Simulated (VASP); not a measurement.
# ZrSeS (P3m1) in VASP: G0W0 quasiparticle levels with PBE

Aim: the G0W0 quasiparticle levels of ZrSeS with PBE.

All numbers are computed with VASP 6.6.1; they aren't measurements. Logs are shortened: lines on timing, memory, paths and dates and some standing lists are left out, and cuts for length are marked.

**1. The structure**

It takes space group P3m1 (No. 156, trigonal). Conventional cell: a = 3.750 Å, b = 3.750 Å, c = 6.235 Å, α = 90.00°, β = 90.00°, γ = 120.00°. Around Zr (site symmetry 3m) lie 3 S at 2.57 Å and 3 Se at 2.70 Å. Around Se (site symmetry 3m) lie 3 Zr at 2.70 Å. S (site symmetry 3m) has 3 Zr at 2.57 Å as nearest neighbours.

The cell comes from a database or a generator and needn't be the stable form of this composition.

**2. G0W0 quasiparticle levels, PBE**

The input, POSCAR:

```
ZrSeS
1.0
    3.7500238339      0.0000000000      0.0000000000
   -1.8750119169      3.2476159049      0.0000000000
    0.0000000000      0.0000000000      6.2348208942
Zr Se S
1 1 1
Direct
    0.0000000000      0.0000000000      0.0125095500
    0.6666666667      0.3333333333      0.7533784300
    0.3333333333      0.6666666667      0.2341120300
```

The input, INCAR.step1:

```
  PREC = Accurate
  ENCUT = 500
  EDIFF = 1E-8
  ISMEAR = 0
  SIGMA = 0.01
  LREAL = False
  LASPH = True
  NELM = 100
  ALGO = Normal
  LWAVE = True
  LCHARG = False
  GGA = PE
```

The input, INCAR.step2:

```
  PREC = Accurate
  ENCUT = 500
  EDIFF = 1E-8
  ISMEAR = 0
  SIGMA = 0.01
  LREAL = False
  LASPH = True
  NELM = 1
  ALGO = Exact
  LWAVE = True
  LCHARG = False
  GGA = PE
  NBANDS = 112
  LOPTICS = True
  ISTART = 1
```

The input, INCAR.step3:

```
  PREC = Accurate
  ENCUT = 500
  EDIFF = 1E-8
  ISMEAR = 0
  SIGMA = 0.01
  LREAL = False
  LASPH = True
  ALGO = EVGW0
  LWAVE = False
  LCHARG = False
  GGA = PE
  NELMGW = 1
  NBANDS = 112
  ENCUTGW = 100
  NOMEGA = 64
  PRECFOCK = Fast
  ISTART = 1
  NBANDSGW = 20
```

The input, KPOINTS:

```
Automatic mesh
0
Gamma
  4 4 3
```

Potentials or basis: VASP PAW PBE potentials, release 64 (Zr_sv_GW, Se_GW, S_GW).

Run with:

```bash
> cat potpaw_PBE.64/Zr_sv_GW/POTCAR potpaw_PBE.64/Se_GW/POTCAR potpaw_PBE.64/S_GW/POTCAR > POTCAR
> cp INCAR.step1 INCAR
> mpirun -np 1 vasp_std > vasp.out
> cp INCAR.step2 INCAR
> mpirun -np 1 vasp_std > vasp.out
> cp INCAR.step3 INCAR
> mpirun -np 1 vasp_std > vasp.out
```

OUTCAR:

```text
PREC = Accurate
   ENCUT = 500
   EDIFF = 1E-8
   ISMEAR = 0
   LREAL = False
   LASPH = True
   GGA = PE
   NELMGW = 1
   ENCUTGW = 100
   PRECFOCK = Fast
   ISTART = 1

 ion  position               nearest neighbor table
   1  0.000  0.000  0.013-   2 2.70   2 2.70   2 2.70
   2  0.667  0.333  0.753-   1 2.70   1 2.70   1 2.70
   3  0.333  0.667  0.234-

  LATTYP: Found a hexagonal cell.
 ALAT       =     3.7500238339
 C/A-ratio  =     1.6626083381

  Lattice vectors:

 A1 = (   3.7500238339,   0.0000000000,   0.0000000000)
 A2 = (  -1.8750119169,   3.2476159049,   0.0000000000)
 A3 = (   0.0000000000,   0.0000000000,   6.2348208942)

Analysis of symmetry for initial positions (statically):
=====================================================================
 Subroutine PRICEL returns:
 Original cell was already a primitive cell.

 Routine SETGRP: Setting up the symmetry group for a
 hexagonal supercell.

 Subroutine GETGRP returns: Found  6 space group operations
 (whereof  6 operations were pure point group operations)
 out of a pool of 24 trial point group operations.

The static configuration has the point symmetry C_3v.

Analysis of symmetry for dynamics (positions and initial velocities):
=====================================================================
 Subroutine PRICEL returns:
 Original cell was already a primitive cell.

 Routine SETGRP: Setting up the symmetry group for a
 hexagonal supercell.

 Subroutine GETGRP returns: Found  6 space group operations
 (whereof  6 operations were pure point group operations)
 out of a pool of 24 trial point group operations.

The dynamic configuration has the point symmetry C_3v.

 Subroutine INISYM returns: Found  6 space group operations
 (whereof  6 operations are pure point group operations),
 and found     1 'primitive' translations

----------------------------------------------------------------------------------------

                                     Primitive cell

  volume of cell :      75.9316

  direct lattice vectors                    reciprocal lattice vectors
     3.750023834  0.000000000  0.000000000     0.266664972  0.153959093  0.000000000
    -1.875011917  3.247615905  0.000000000     0.000000000  0.307918187  0.000000000
     0.000000000  0.000000000  6.234820894     0.000000000  0.000000000  0.160389531

  length of vectors
     3.750023834  3.750023834  6.234820894     0.307918187  0.307918187  0.160389531

  position of ions in fractional coordinates (direct lattice)
     0.000000000  0.000000000  0.012509550
     0.666666667  0.333333333  0.753378430
     0.333333333  0.666666667  0.234112030

  ion indices of the primitive-cell ions
   primitive index   ion index
                 1           1
                 2           2
                 3           3

----------------------------------------------------------------------------------------

 KPOINTS: Automatic mesh

Automatic generation of k-mesh.
 Grid dimensions read from file:
 generate k-points for:    4    4    3

 Generating k-lattice:

  Cartesian coordinates                     Fractional coordinates (reciprocal lattice)
     0.066666243  0.038489773  0.000000000     0.250000000  0.000000000  0.000000000
     0.000000000  0.076979547  0.000000000     0.000000000  0.250000000  0.000000000
     0.000000000  0.000000000  0.053463177     0.000000000  0.000000000  0.333333333

  Length of vectors
     0.076979547  0.076979547  0.053463177

  Shift w.r.t. Gamma in fractional coordinates (k-lattice)
     0.000000000  0.000000000  0.000000000

 Subroutine IBZKPT returns following result:
 ===========================================

 Found      9 irreducible k-points:

 Following reciprocal coordinates:
            Coordinates               Weight
  0.000000  0.000000  0.000000      1.000000
  0.250000  0.000000  0.000000      6.000000
  0.500000  0.000000  0.000000      3.000000
  0.250000  0.250000  0.000000      6.000000
  0.000000  0.000000  0.333333      2.000000
  0.250000  0.000000  0.333333      6.000000
  0.000000  0.250000  0.333333      6.000000
  0.500000  0.000000  0.333333      6.000000
  0.250000  0.250000  0.333333     12.000000
   k-points           NKPTS =      9   k-points in BZ     NKDIM =     48   number of bands    NBANDS=    112
   number of dos      NEDOS =    301   number of ions     NIONS =      3
   total plane-waves  NPLWV =  37632
   dimension x,y,z NGX =    28 NGY =   28 NGZ =   48
   dimension x,y,z NGXF=    56 NGYF=   56 NGZF=   96
   ions per type =               1   1   1
   NGX,Y,Z   is equivalent  to a cutoff of  12.41, 12.41, 12.80 a.u.
   NGXF,Y,Z  is equivalent  to a cutoff of  24.83, 24.83, 25.60 a.u.
 SYSTEM =  unknown system
   PREC   = accura    normal or accurate (medium, high low for compatibility)
   ISTART =      1    job   : 0-new  1-cont  2-samecut
   ICHARG =      0    charge: 1-file 2-atom 10-const
   ISPIN  =      1    spin polarized calculation?
   LNONCOLLINEAR =      F non collinear calculations
   LSORBIT =      F    spin-orbit coupling
   LASPH  =      T    aspherical Exc in radial PAW
   ENCUT  =  500.0 eV  36.75 Ry    6.06 a.u.   6.84  6.84 11.37*2*pi/ulx,y,z
   NELM   =     60;   NELMIN=  2; NELMDL=  0     # of ELM steps
   EDIFF  = 0.1E-07   stopping-criterion for ELM
   LREAL  =      F    real-space projection
   EDIFFG = 0.1E-06   stopping-criterion for IOM
   NSW    =      0    number of steps for IOM
   IBRION =     -1    ionic relax: 0-MD 1-quasi-New 2-CG
   NFREE  =      0    steps in history (QN), initial steepest desc. (CG)
   ISIF   =      0    stress and relaxation
   ISYM   =      3    0-nonsym 1-usesym 2-fastsym
   POTIM  = 0.5000    time-step for ionic-motion
   TEBEG  =    0.0;   TEEND  =   0.0 temperature during run
   PSTRESS=    0.0 pullay stress
   NELECT =      24.0000    total number of electrons
   NUPDOWN=      -1.0000    fix difference up-down
   EMIN   =  10.00;   EMAX   =-10.00  energy-range for DOS
   EFERMI =   0.00;   METHOD = LEGACY
   ISMEAR =     0;   SIGMA  =   0.01  broadening in eV -4-tet -1-fermi 0-gaus
   EFERMI_NEDOS =   21; number of points for ismear=-14 and -15
   IALGO  =     38    algorithm
   IMIX   =      4    mixing-type and parameters
     AMIX     =   0.40;   BMIX     =  1.00
     AMIX_MAG =   1.60;   BMIX_MAG =  1.00
  volume/ion in A,a.u.               =      25.31       170.80
  Fermi-wavevector in a.u.,A,eV,Ry     =   1.115161  2.107349 16.919997  1.243585
  Thomas-Fermi vector in A             =   2.251763
   LORBIT       =      0    0 simple, 1 ext, 2 COOP (PROOUT), +10 PAW based schemes
   GGA     = PE    functional components
   LHFCALC =     T    Hartree Fock is set to
   PRECFOCK=fast      Normal, Fast or Accurate (Low or Medium for compatibility)
   ENCUT4O =  -1.0   cutoff for four orbital integrals eV
   NKREDX  =     1    reduce k-point grid by
   NKREDY  =     1    reduce k-point grid by
   NKREDZ  =     1    reduce k-point grid by
   AEXX    =    1.0000 exact exchange contribution
   HFSCREEN=    0.0000 screening length (either q_TF or 0.3 A-1)
   HFSCREENC=   0.0000 screening length for correlation (either q_TF or 0.3 A-1)
   ENCUTFOCK=  -1.0 apply spherical cutoff to Coloumb kernel
   IVDW    =     0    specifies the selected vdW correction
   LEPSILON=     F    determine dielectric tensor
   LRPA    =     F    only Hartree local field effects (RPA)
   LRPAFORCE           =     F    calculate RPA forces
   ENCUTGW             = 100.0    cutoff for response function in eV
   ENCUTGWSOFT         =  80.0    soft cutoff for Coulomb kernel in GW response function in eV
   ENCUTLF             =  -1.0    cutoff for local field effects
   NELMGW              =     1    number of iterations in solving QP/BSE equation
   NELMHF              =     1    number of iterations in the inner HF iteration
   NKREDLFX            =     1    NKREDLFY  =   1   NKREDLFZ  =   1
 non-spin polarized calculation
 Gauss-broadening in eV      SIGMA  =   0.01
  energy-cutoff  :      500.00
  volume of cell :       75.93
 maximum number of plane-waves:      1943
 NGX is ok and might be reduce to    28
  NGX = 16; NGY = 16; NGZ = 28
   NGX = 13   NGY = 13   NGZ = 23
 maximum number of plane-waves:       180
 NGX is ok and might be reduce to    14

 QP shifts <psi_nk| G(iteration)W_0 |psi_nk>: iteration 1
 for sc-GW calculations column KS-energies equals QP-energies in previous step
 and V_xc(KS)=  KS-energies - (<T + V_ion + V_H > + <T+V_H+V_ion>^1  + <V_x>^1)

 k-point   1 :       0.0000    0.0000    0.0000
  band No.  KS-energies  QP-energies   sigma(KS)   V_xc(KS)     V^pw_x(r,r')   Z            occupation Imag(sigma)

      1     -45.3529     -45.8994     -21.6229     -20.6852     -34.2590       0.5829       2.0000       1.4174
      2     -23.4100     -24.0339     -20.2899     -19.3291     -27.5275       0.6494       2.0000       0.8121
      3     -23.2759     -23.9160     -20.4577     -19.4836     -27.5788       0.6571       2.0000       0.6844
      4     -23.2759     -23.9160     -20.4577     -19.4836     -27.5788       0.6571       2.0000       0.6844
      5      -8.8890      -9.1188     -13.2319     -12.8789     -20.6113       0.6509       2.0000       1.4802
      6      -7.6404      -7.8930     -13.9425     -13.5584     -20.6860       0.6577       2.0000       1.1862
[... 12 lines left out ...]
     19       9.5546       9.9255      -8.7922      -9.2607      -4.6231       0.7919       0.0000      -0.2597
     20      13.2223      13.7548      -9.2709      -9.9532      -4.5521       0.7805       0.0000      -0.3752

 k-point   2 :       0.2500    0.0000    0.0000
  band No.  KS-energies  QP-energies   sigma(KS)   V_xc(KS)     V^pw_x(r,r')   Z            occupation Imag(sigma)

      1     -45.3456     -45.8955     -21.6288     -20.6918     -34.2597       0.5868       2.0000       1.4187
      2     -23.3894     -24.0202     -20.3219     -19.3548     -27.5420       0.6522       2.0000       0.7839
      3     -23.3777     -24.0191     -20.3471     -19.3655     -27.5673       0.6535       2.0000       0.7671
      4     -23.2985     -23.9413     -20.4399     -19.4592     -27.5819       0.6554       2.0000       0.6974
      5      -8.3823      -8.6228     -13.5818     -13.2113     -20.7241       0.6492       2.0000       1.3420
      6      -7.7022      -7.9302     -13.8738     -13.5254     -20.6504       0.6546       2.0000       1.1993
[... 12 lines left out ...]
     19      11.6886      12.1979      -9.7339     -10.3882      -4.9983       0.7784       0.0000      -0.4067
     20      12.7451      13.0978      -8.8988      -9.3485      -4.2308       0.7842       0.0000      -0.4015
[... 126 lines left out ...]
      3     -23.3626     -24.0101     -20.3821     -19.3904     -27.5493       0.6530       2.0000       0.7162
      4     -23.3210     -23.9666     -20.4213     -19.4352     -27.5841       0.6546       2.0000       0.7095
      5      -8.0104      -8.2020     -13.9050     -13.6089     -21.0222       0.6470       2.0000       1.2691
      6      -7.5244      -7.7752     -13.9262     -13.5470     -20.4869       0.6611       2.0000       1.1452
[... 12 lines left out ...]
     19      10.6972      11.1039      -9.2041      -9.7206      -4.6983       0.7873       0.0000      -0.3312
     20      12.1977      12.5991      -9.2206      -9.7351      -4.6301       0.7801       0.0000      -0.3840

 k-point   9 :       0.2500    0.2500    0.3333
  band No.  KS-energies  QP-energies   sigma(KS)   V_xc(KS)     V^pw_x(r,r')   Z            occupation Imag(sigma)

      1     -45.3387     -45.8912     -21.6344     -20.6990     -34.2605       0.5906       2.0000       1.4201
      2     -23.4429     -24.0836     -20.2689     -19.2916     -27.5711       0.6555       2.0000       0.8420
      3     -23.3672     -24.0072     -20.3632     -19.3828     -27.5574       0.6527       2.0000       0.7463
      4     -23.3579     -24.0084     -20.3876     -19.3933     -27.5700       0.6542       2.0000       0.7271
      5      -7.8732      -8.0784     -14.2378     -13.9201     -21.3950       0.6460       2.0000       1.2281
      6      -7.6792      -7.9182     -13.5790     -13.2181     -20.1099       0.6621       2.0000       1.1859
[... 12 lines left out ...]
     19      11.9358      12.4469      -9.9792     -10.6400      -5.1401       0.7734       0.0000      -0.4427
     20      12.6575      13.2786     -10.0882     -10.8865      -5.1351       0.7779       0.0000      -0.4763
```

It took 9.5 min on 1 thread of Intel Xeon Platinum 8488C (Sapphire Rapids), shared host; peak memory 0.95 GiB.

Results:

| Item | Value |
| --- | --- |
| Band gap on the k mesh, mean-field level | 0.70 eV, indirect (least direct gap 1.22 eV) |
| Quasiparticle gap | 1.58 eV |
| Least direct quasiparticle gap | 2.27 eV |

Caveat: the k mesh is coarse (spacing up to 0.48 Å⁻¹), so the values aren't converged; screening cutoff and mesh are small and nothing is extrapolated, so the quasiparticle values aren't converged; an odd mesh through Γ misses points on the zone boundary, where band edges often lie.

Checking the settings:

The output of the VASP run above holds a warning:

```
Automatic setting of frequency mesh for GW failed. Frequency mesh
properly not suitable for determining QP energies. Consider
increasing number of kpoints.
```

The frequency grid, with NOMEGA = 64 and OMEGAMAX left to VASP, is too coarse for a Kohn–Sham gap of 0.70 eV. By default VASP stretches the grid to reach the deepest valence level, and Zr_sv_GW holds deep semicore states, so few points are left for the transitions near the gap. The warning speaks of k-points, but it appears when OMEGAMAX/NOMEGA is more than about half the Kohn–Sham gap, and a denser frequency grid ends it on the same k mesh.

So the calculation was run again with these lines in the INCAR, all else as before:

```
NOMEGA = 96
OMEGAMAX = 30
```

The warning no longer appears. A third run, with NOMEGA = 192, tests whether that is enough.

|  | first run | second run | third run |
| --- | --- | --- | --- |
| quasiparticle gap (eV) | 1.58 | 1.48 | 1.44 |
| least direct quasiparticle gap (eV) | 2.27 | 2.16 | 2.11 |

The gap is not yet settled: the two finer grids differ by 0.04 eV. VASP's default broadening (CSHIFT) shrinks with the grid's spacing, so finer grids also sharpen the poles, and the three values, 1.44 to 1.58 eV, show the uncertainty from this source. The k mesh, the bands and the response cutoff are unchanged, so this says nothing about their convergence.

All runs used VASP 6.6.1, the later ones in a build with local bug fixes that don't change this comparison. The second took 7.0 min on one core of an Intel Xeon 6975P-C, on a shared host.
